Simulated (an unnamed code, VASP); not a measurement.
# CuF2: VASP beside the unnamed code, part 2 of 2

Wanted: the spread between two codes on one cell, functional and k mesh. The cell is taken from a series of VASP runs on this material, whose earlier steps may have relaxed, scaled or displaced it; both programs get it as it stands. Other levels of theory on this material are compared in a session of their own.

VASP 6.6.1 and the unnamed code.

So far. Step 2 (VASP: single point, PBEsol, DFT+U): The run ends at a pressure of -3.79 GPa, with forces up to 0.18 eV/Å.

## (3) the unnamed code: single point, PBEsol, DFT+U

Level of this step: the unnamed code beside VASP: Kohn-Sham DFT, plane waves, PBEsol, DFT+U (unnamed code).

The unnamed code runs on its default PAW (the set named soft_2) files.

The same cell, functional, mesh and smearing now go to the unnamed code, which takes its cutoff from its data sets.

Contents of input.yaml:

```yaml
crystal:
  lattice:
    - [3.32, 0.0, 0.0]
    - [0.0, 4.54, 0.0]
    - [-2.7868682953, 0.0, 4.5589330534]
  atoms:
    - { symbol: Cu, position: [0.0, 0.5, 0.5], spin: 0.6 }
    - { symbol: Cu, position: [0.0, 0.0, 0.0], spin: -0.6 }
    - { symbol: F, position: [0.256, 0.2, 0.8] }
    - { symbol: F, position: [0.744, 0.7, 0.7] }
    - { symbol: F, position: [0.744, 0.8, 0.2] }
    - { symbol: F, position: [0.256, 0.3, 0.3] }
hamiltonian:
  xc: pbesol
  pseudopotentials: { kind: paw }
  hubbard: { sites: [{ species: Cu, l: d, u_eff: 6.0 }] }
magnetization:
  spin_polarized: true
kpoints:
  mp_grid: { grid: [10, 8, 6] }
scf:
  occupations: { method: methfessel_paxton, width: 0.15 }
  n_extra_bands: 7
output:
  forces: true
  stress: true
  eigenvalues: true
```

On the command line:

```console
dft run input.yaml --threads 4 --pin off --max-ram 9216MiB --backend cpu --events-out ev --progress --plain --runs-dir out
```

Numbers of over 12 decimals in the logs are rounded to 6 here.

Log:

```text
Cu: projections on atomic orbitals take those of the free atom [Ne] 3s2 3p6 3d10 4s1, of charge +0.00 (hamiltonian.pseudopotentials.projection_atoms); the dataset's partial waves leave at most 2.0e-6 of an orbital's norm unspanned inside its sphere
F: projections on atomic orbitals take those of the free atom [He] 2s2 2p5, of charge +0.00 (hamiltonian.pseudopotentials.projection_atoms); the dataset's partial waves leave at most 1.6e-8 of an orbital's norm unspanned inside its sphere
scf.n_extra_bands = 7 over 33 filled bands (N_el = 66.0): the run solves 40 bands
Engine: dft, x86_64-unknown-linux-gnu
Pseudopotentials: kind: paw
Pseudopotential: Cu, paw, valence charge 19, recommended cutoff 420 eV (normal), Cu.paw
Pseudopotential: F, paw, valence charge 7, recommended cutoff 420 eV (normal), F.paw
Functional definition: PBEsol
  exchange = pbesol_x
  correlation = pbesol_c
Crystal: 6 atoms, lattice volume = 68.716 Å³
Basis set: ecut = 420 eV, 1353 PW (Γ), exchange–correlation on 48×64×72 points (8 copies of the dense FFT grid, shifted against one another)
Bands: 40, of which v1, the nominal top of the filled ones, is band 33 counted from 1 (32 counted from 0)
Symmetry: 2 space group operations
Space group: P-1 (ITA 2), of the structure as read, at distance tolerance 4.1e-5 Å
Magnetic group: BNS 14.79 (UNI 86), of the structure as read, at distance tolerance 4.1e-5 Å
k-points: 244 of 480
Non-local potential: Cu, projectors of the file, l = 0: 3, l = 1: 2, l = 2: 3, l = 3: 1
Non-local potential: F, projectors of the file, l = 0: 2, l = 1: 2, l = 2: 1
PAW form: soft (Blöchl's): semilocal exchange-correlation on the pseudo side does not see the compensation charge
PAW frozen core: Cu, regenerated for the run's functional, and the local potential with it (the file was generated under x = pbe(κ = 0.804, μ = 0.219515), c = pbe(β = 0.066725))
PAW frozen core: F, regenerated for the run's functional, and the local potential with it (the file was generated under x = pbe(κ = 0.804, μ = 0.219515), c = pbe(β = 0.066725))
PAW one-centre angular grid: Cu, 590 points (default); XC on 64 Gauss nodes
PAW one-centre angular grid: F, 110 points (default); XC on 64 Gauss nodes
Initial density: superposition of atomic densities (chi_scale 0.1, normalization cell, long waves kept (reshape's long-wave potential 0.01 eV rms))
Starting moments: Σ|m| = 1.2 μB on 2 of 6 sites
Starting magnetic order: altermagnet, d-wave, bulk spin-momentum locking; spin-degenerate plane through Γ normal to [0 1 0] of the run's lattice
Initial wavefunctions: pseudopotential atomic-orbital guess
Functional: x = pbesol(κ = 0.804, μ = 0.123457), c = pbesol(β = 0.046)
SCF iter   1: F=—  HF=-16383.510643 eV  |F-HF|=—  |Δ(HF+E_count)|=         —  Δρ=1.49e-1 (↑1.49e-1 ↓1.49e-1)  dr2=4.13e1  dr2_m=1.50e0  M=-0.000 μB ∫|m|=0.137 μB  β_m=0.30  ethr=3.10e-3  ⟨swp⟩=5.0  Hψ=69757  notcnv=0  defer=147
preconditioner: auto → Kerker (q_TF=auto, 2.710 Å⁻¹)  [metal: Δε(μ)=0.004 eV  Ē_g=16.576 eV  σ=0.150 eV  W_gap=0.02  n_scr=22 (ndim 8)  ℏωp=31.7 eV  f_vac=0.126  D(μ)=7.90/eV (n_scr^D=108)]
spin=Collinear: Kerker preconditioning applied to the charge; magnetization (m = ρ↑ − ρ↓) channel mixes plain (no charge-response kernel on spin).
SCF iter   2: F=—  HF=-16374.411513 eV  |F-HF|=—  |Δ(HF+E_count)|=    9.10e0  S|Δr|=    0.00e0  Δρ=5.31e-2 (↑5.31e-2 ↓5.31e-2)  dr2=5.19e0  dr2_m=4.31e-1  M=0.000 μB ∫|m|=0.377 μB  β_m=0.30  ethr=3.10e-3  ⟨swp⟩=3.0  Hψ=44094  notcnv=0  defer=896
SCF iter   3: F=—  HF=-16373.271238 eV  |F-HF|=—  |Δ(HF+E_count)|=    1.14e0  S|Δr|=    0.00e0  Δρ=2.36e-2 (↑2.36e-2 ↓2.36e-2)  dr2=6.07e-1  dr2_m=6.35e-2  M=0.000 μB ∫|m|=0.670 μB  β_m=0.30  ethr=3.10e-3  ⟨swp⟩=2.4  Hψ=33462  notcnv=0  defer=904
SCF iter   4: F=—  HF=-16373.575401 eV  |F-HF|=—  |Δ(HF+E_count)|=   3.04e-1  S|Δr|=    0.00e0  Δρ=1.59e-2 (↑1.59e-2 ↓1.59e-2)  dr2=1.23e-1  dr2_m=1.06e-1  M=0.000 μB ∫|m|=1.015 μB  β_m=1.00  ethr=9.20e-4  ⟨swp⟩=2.4  Hψ=42212  notcnv=0  defer=910
SCF iter   5: F=—  HF=-16374.128643 eV  |F-HF|=—  |Δ(HF+E_count)|=   5.53e-1  S|Δr|=    0.00e0  Δρ=2.52e-2 (↑2.52e-2 ↓2.52e-2)  dr2=4.44e-1  dr2_m=2.32e-1  M=-0.000 μB ∫|m|=1.450 μB  β_m=1.00  ethr=1.87e-4  ⟨swp⟩=2.0  Hψ=37234  notcnv=0  defer=910
SCF iter   6: F=—  HF=-16374.443917 eV  |F-HF|=—  |Δ(HF+E_count)|=   3.15e-1  S|Δr|=    0.00e0  Δρ=1.83e-2 (↑1.83e-2 ↓1.83e-2)  dr2=4.15e-1  dr2_m=4.98e-2  M=0.000 μB ∫|m|=1.627 μB  β_m=1.00  ethr=1.87e-4  ⟨swp⟩=2.6  Hψ=34969  notcnv=0  defer=910
SCF iter   7: F=—  HF=-16374.685051 eV  |F-HF|=—  |Δ(HF+E_count)|=   2.41e-1  S|Δr|=    0.00e0  Δρ=7.55e-3 (↑7.55e-3 ↓7.55e-3)  dr2=5.93e-2  dr2_m=3.67e-3  M=0.000 μB ∫|m|=1.678 μB  β_m=0.30  ethr=1.87e-4  ⟨swp⟩=2.0  Hψ=31310  notcnv=0  defer=910
Mixer restart at iter 7: flushing history
spin-set hold released at iteration 7 (site moments contracting): the magnetisation degrees of freedom join the quasi-Newton model from the next iteration; the mixer history was flushed
SCF iter   8: F=—  HF=-16374.936898 eV  |F-HF|=—  |Δ(HF+E_count)|=   2.52e-1  S|Δr|=    0.00e0  Δρ=1.12e-2 (↑1.12e-2 ↓1.12e-2)  dr2=1.33e-1  dr2_m=2.57e-2  M=0.000 μB ∫|m|=1.749 μB  β_m=0.65  ethr=8.99e-5  ⟨swp⟩=1.0  Hψ=23424  notcnv=0  defer=918
SCF iter   9: F=—  HF=-16375.241620 eV  |F-HF|=—  |Δ(HF+E_count)|=   3.05e-1  S|Δr|=    0.00e0  Δρ=1.07e-2 (↑1.07e-2 ↓1.07e-2)  dr2=1.06e-1  dr2_m=3.96e-2  M=0.000 μB ∫|m|=1.826 μB  β_m=0.81  ethr=8.99e-5  ⟨swp⟩=2.0  Hψ=34682  notcnv=0  defer=918
SCF iter  10: F=—  HF=-16375.332511 eV  |F-HF|=—  |Δ(HF+E_count)|=   9.09e-2  S|Δr|=    0.00e0  Δρ=3.65e-3 (↑3.65e-3 ↓3.65e-3)  dr2=3.16e-2  dr2_m=4.28e-4  M=0.000 μB ∫|m|=1.893 μB  β_m=0.73  ethr=8.99e-5  ⟨swp⟩=2.0  Hψ=40516  notcnv=0  defer=946
SCF iter  11: F=—  HF=-16375.323706 eV  |F-HF|=—  |Δ(HF+E_count)|=   8.81e-3  S|Δr|=    0.00e0  Δρ=1.34e-3 (↑1.34e-3 ↓1.34e-3)  dr2=3.85e-3  dr2_m=4.17e-4  M=0.000 μB ∫|m|=1.872 μB  β_m=0.78  ethr=4.78e-5  ⟨swp⟩=2.0  Hψ=33828  notcnv=0  defer=944
SCF iter  12: F=—  HF=-16375.323381 eV  |F-HF|=—  |Δ(HF+E_count)|=   3.24e-4  S|Δr|=    0.00e0  Δρ=3.67e-4 (↑3.67e-4 ↓3.67e-4)  dr2=3.24e-4  dr2_m=5.70e-6  M=0.000 μB ∫|m|=1.869 μB  β_m=0.89  ethr=5.84e-6  ⟨swp⟩=2.0  Hψ=28808  notcnv=0  defer=944
SCF iter  13: F=—  HF=-16375.323377 eV  |F-HF|=—  |Δ(HF+E_count)|=   4.66e-6  S|Δr|=    0.00e0  Δρ=1.93e-4 (↑1.92e-4 ↓1.93e-4)  dr2=3.98e-5  dr2_m=7.83e-6  M=0.000 μB ∫|m|=1.870 μB  β_m=0.87  ethr=4.92e-7  ⟨swp⟩=2.0  Hψ=28995  notcnv=0  defer=944
SCF iter  14: F=—  HF=-16375.323406 eV  |F-HF|=—  |Δ(HF+E_count)|=   2.96e-5  S|Δr|=    0.00e0  Δρ=5.63e-5 (↑5.61e-5 ↓5.63e-5)  dr2=9.94e-6  dr2_m=2.41e-7  M=0.000 μB ∫|m|=1.869 μB  β_m=0.93  ethr=6.03e-8  ⟨swp⟩=2.0  Hψ=30299  notcnv=0  defer=944
SCF iter  15: F=—  HF=-16375.323415 eV  |F-HF|=—  |Δ(HF+E_count)|=   8.95e-6  S|Δr|=    0.00e0  Δρ=2.33e-5 (↑2.14e-5 ↓2.33e-5)  dr2=8.91e-7  dr2_m=1.01e-7  M=0.000 μB ∫|m|=1.869 μB  β_m=0.97  ethr=1.51e-8  ⟨swp⟩=2.1  Hψ=27906  notcnv=0  defer=944
SCF iter  16: F=—  HF=-16375.323417 eV  |F-HF|=—  |Δ(HF+E_count)|=   2.00e-6  S|Δr|=    0.00e0  Δρ=1.79e-5 (↑1.79e-5 ↓1.24e-5)  dr2=3.68e-7  dr2_m=3.11e-8  M=0.000 μB ∫|m|=1.869 μB  β_m=0.98  ethr=1.35e-9  ⟨swp⟩=2.0  Hψ=34649  notcnv=0  defer=944
SCF iter  17: F=—  HF=-16375.323418 eV  |F-HF|=—  |Δ(HF+E_count)|=   6.21e-7  S|Δr|=    0.00e0  Δρ=2.29e-5 (↑2.29e-5 ↓2.03e-5)  dr2=6.11e-7  dr2_m=2.42e-8  M=0.000 μB ∫|m|=1.869 μB  β_m=0.74  ethr=5.58e-10  ⟨swp⟩=2.0  Hψ=34680  notcnv=0  defer=944
SCF iter  18: F=-16375.323418 eV  HF=-16375.323418 eV  |F-HF|=5.28e-8  |Δ(HF+E_count)|=   2.41e-7  S|Δr|=    0.00e0  Δρ=5.21e-6 (↑4.78e-6 ↓5.21e-6)  dr2=4.67e-8  dr2_m=2.90e-9  M=0.000 μB ∫|m|=1.869 μB  ethr=1.52e-10  ⟨swp⟩=8.2  Hψ=90411  notcnv=0
SCF 1 converged in 18 iterations: F = -16375.323418 eV  dr2 = 4.67e-8
  greatest PAW one-centre occupation: 1.000 electrons in one spin orbital (limit 2), on the Cu atom at site 0 (counted from 0), in its partial waves of l = 0
this state was not tested for a lower state beside it, because cold or Methfessel-Paxton smearing, or corrected tetrahedra, fill the levels in a way that the test cannot read (fill_not_monotonic; see scf.lower_state_search)
SCF converged after 18 iterations
Magnetization: 0.0000 μB (33.0000 up, 33.0000 down)
Absolute magnetization: 1.8442 μB (∫|ρ↑−ρ↓|, with the PAW one-centre terms)
Spin contamination: 0.9689 ħ² per cell (⟨S²⟩ above its minimum at these occupations)
Per-site moments (μB) at R_I (Å): [(0.767814, 0.786599), (-0.767810, 0.786599), (0.000678557, 0.786599), (-0.000680238, 0.786599), (0.000678557, 0.786599), (-0.000680238, 0.786599)]
Free energy (F): -16375.323418 eV
Harris-Foulkes:  -16375.323418 eV  (|F-HF|=5.28e-8)
Internal energy: -16375.323418 eV  (E = F + TS)
E sigma→0 (E₀):  -16375.323418 eV
Fermi energy:    5.903854 eV
Step filling:    the computed levels leave a gap of 2.6135 eV = 17.4 smearing widths at the electron count; against every level under it full and every level over it empty, smearing changes F+E_penalty+E_count by +4.72e-34 meV and its σ→0 estimate by -1.76e-32 meV
--- Per-component energies (eV) ---
  E_band       = -1255.782627
  E_kinetic    = 1410.637937
  E_local      = -12607.908516  (includes V_loc(G=0)·N_el)
  E_nonlocal   = 1077.729055
  E_hartree    = 5345.949437
  E_xc         = -486.218225
  E_vxc        = -628.055573  (∫ρ·V_xc dr)
  E_hubbard    = 1.347748  (on-site DFT+U / exact-exchange correction)
  E_vhub       = -52.445773  (the Hubbard potential's part of the band-sum identity)
  E_paw        = -4020.608179  (= ΣΔE_a)
  E_vpaw       = -1147.648214  (= ΣTr[D̂ρ^β])
  E_aug_tail   = 0.008701  (compensation charges beyond the density's cutoff)
  E_ewald      = -7096.843550
  E_core_change = 0.582175  (= ΣΔE_core)
  E_smearing   = 0.000000  (= −TS)
  E_closure    = -0.000000  (closes the sum)
  Σ components = -16375.323418   (vs F -16375.323418, Δ=0.00e0)
--- Forces (eV/Å), atoms counted from 1 ---
  atom   1  Cu     0.00000000     0.00000000     0.00000000
  atom   2  Cu     0.00000000     0.00000000     0.00000000
  atom   3  F      0.08917360     0.11460153    -0.11907959
  atom   4  F     -0.08917356     0.11460569     0.11908358
  atom   5  F     -0.08917360    -0.11460153     0.11907959
  atom   6  F      0.08917356    -0.11460569    -0.11908358
  max |Σ_I F_I| component: 1.39e-17 eV/Å
--- Stress (GPa, compression-positive) ---
        0.692720      -0.000074      -0.146697
       -0.000072       0.319388      -0.000070
       -0.146812      -0.000070       0.154449
  P = ⅓ Tr σ = 0.3889 GPa (3.889 kbar)
--- Band table (eV; the first three rows and the last of 488) ---
  k-point 0 ↑: bands = [... 29 lower, 3.3568, 3.7826, 4.2025, 4.4637, 7.6525, 9.2682, 14.6797, 14.8061, ... 3 higher]
  k-point 1 ↑: bands = [... 29 lower, 3.4924, 3.7132, 4.1550, 4.4231, 7.6293, 9.6601, 14.2300, 14.8406, ... 3 higher]
  k-point 2 ↑: bands = [... 29 lower, 3.5198, 3.7585, 4.0714, 4.3057, 7.5720, 10.6443, 13.1470, 15.2564, ... 3 higher]
  k-point 243 ↓: bands = [... 29 lower, 3.1344, 3.5874, 3.6047, 4.6050, 7.5497, 14.6436, 14.7537, 15.3555, ... 3 higher]
Occupation matrices written to <dir>
```

It took 20 s on 4 threads of Intel Xeon Platinum 8559C (Emerald Rapids), shared host; peak memory 1.5 GiB; 76 s of CPU time.

In the SCF lines HF is the Harris–Foulkes energy and dr2 the Hartree energy of the density residual, in eV; the loop may stop once dr2 is under the threshold and the program's other checks hold. Hψ counts applications of the Hamiltonian.

The run ends at a pressure of 0.39 GPa, with forces up to 0.19 eV/Å.

## (4) Comparison

Known differences besides the potentials themselves: U acts on the PAW sphere in VASP and on atomic orbitals in the unnamed code, so only states and trends compare; the data sets hold 66 valence electrons in the unnamed code (default PAW (the set named soft_2) files) and 50 in VASP; the cutoff is 420 eV in the unnamed code and 480 eV in VASP; the unnamed code makes its cores anew for this functional, VASP keeps those of its PBE data sets; site moments are counted in spheres of each program's own size. Total energies have different zeros and are not compared.

The two programs side by side:

| quantity | unnamed code | VASP | difference |
| --- | --- | --- | --- |
| pressure (GPa) | 0.39 | -3.79 | +4.17 |
| pressure without the unnamed code's Pulay correction (GPa) | -0.42 | -3.79 | +3.37 |
| gap on the k mesh (eV) | 2.614 | 0.000 | +2.614 |
| moment on Cu1 (μB) | 0.77 | 0.81 | -0.05 |
| moment on Cu2 (μB) | -0.77 | -0.81 | +0.05 |

Forces (eV/Å; atoms numbered as in POSCAR):

```
atom        unnamed x, y, z           VASP x, y, z
 Cu1    0.000, 0.000, 0.000    0.000, 0.000, 0.000
 Cu2    0.000, 0.000, 0.000    0.000, 0.000, 0.000
  F3   0.089, 0.115, -0.119   0.036, 0.122, -0.126
  F4   -0.089, 0.115, 0.119   -0.036, 0.122, 0.126
  F5  -0.089, -0.115, 0.119  -0.036, -0.122, 0.126
  F6  0.089, -0.115, -0.119  0.036, -0.122, -0.126
```

The forces differ by 26 meV/Å r.m.s., which is 30.5 % of the r.m.s. force of 0.08 eV/Å (both taken over all components). The run of VASP shows no gap on this mesh, while the other program finds a gap of 2.61 eV. A gap on the mesh is an upper bound, since the band edges may lie between its points. The unnamed code's pressure holds a Pulay correction of 0.81 GPa; VASP's holds none.

## (5) Summary of results

- r.m.s. force difference (single point, PBEsol, DFT+U): 26 meV/Å
- difference in pressure (single point, PBEsol, DFT+U): 4.2 GPa
- difference in gap on the k mesh (single point, PBEsol, DFT+U): 2.6 eV

The difference in gap on the k mesh is 2.6 eV (single point, PBEsol, DFT+U). 14 further runs of this series are not shown here. How closely two codes agree says nothing of how well the functional describes the real material.

## Rerun: a metal's smearing on a cell with a gap

The run discussed here is from an earlier part, so its input isn't shown above.

The input of VASP's single point of CuF2 at PBEsol+U with LDAUU = 6 0 has Methfessel-Paxton smearing (ISMEAR = 1) with a width of 0.15 eV, which is meant for metals. Its occupations overshoot, going below zero and above one, so in a cell with a gap it can move charge between the band edges and put the Fermi level inside a band. That happened here, so the run was taken for a metal, although its levels hold a gap.

The rerun has a narrow Gaussian smearing. Changes to INCAR:

```diff
-ISMEAR = 1
+ISMEAR = 0
-SIGMA = 0.15
+SIGMA = 0.01
```

The runs side by side:

| run | ISMEAR | SIGMA (eV) | pressure (GPa) | largest force (eV/Å) |
| --- | --- | --- | --- | --- |
| first run | 1 | 0.15 | -3.79 | 0.179 |
| test | 0 | 0.02 | -3.77 | 0.179 |
| rerun | 0 | 0.01 | -3.77 | 0.179 |

The last two rows agree within 0.01 GPa and 0.001 eV/Å, so these results are converged in this setting to about that. The first run was on 4 MPI ranks of Intel Xeon Platinum 8488C (Sapphire Rapids), shared host. The new runs used another build of VASP 6.6.1, on 4 MPI ranks of AMD EPYC (Zen 4) in a virtual machine, shared host.

The pressure goes from -3.79 to -3.77 GPa. The other numbers above are still those of the first settings.

Beside the unnamed code, whose run is unchanged (differences are the unnamed code less VASP):

| quantity | unnamed code | VASP, first | VASP, rerun | difference, first | difference, rerun |
| --- | --- | --- | --- | --- | --- |
| pressure (GPa) | 0.39 | -3.79 | -3.77 | +4.17 | +4.16 |

The r.m.s. difference from the unnamed code's forces goes from 26 to 25 meV/Å.

[Lines on the potential files, build, host, timing and source positions are cut from VASP's logs without a mark.]

[Logs are printed without paths, hosts, clocks, repeated set-up lines and the standing remarks that a program may print on its own settings, such as how far it seeks lower states.]

[Hosts, paths, dates, database ids (printed as entryN), source tags and the programs' standing remarks are cut or masked in the printed files.]
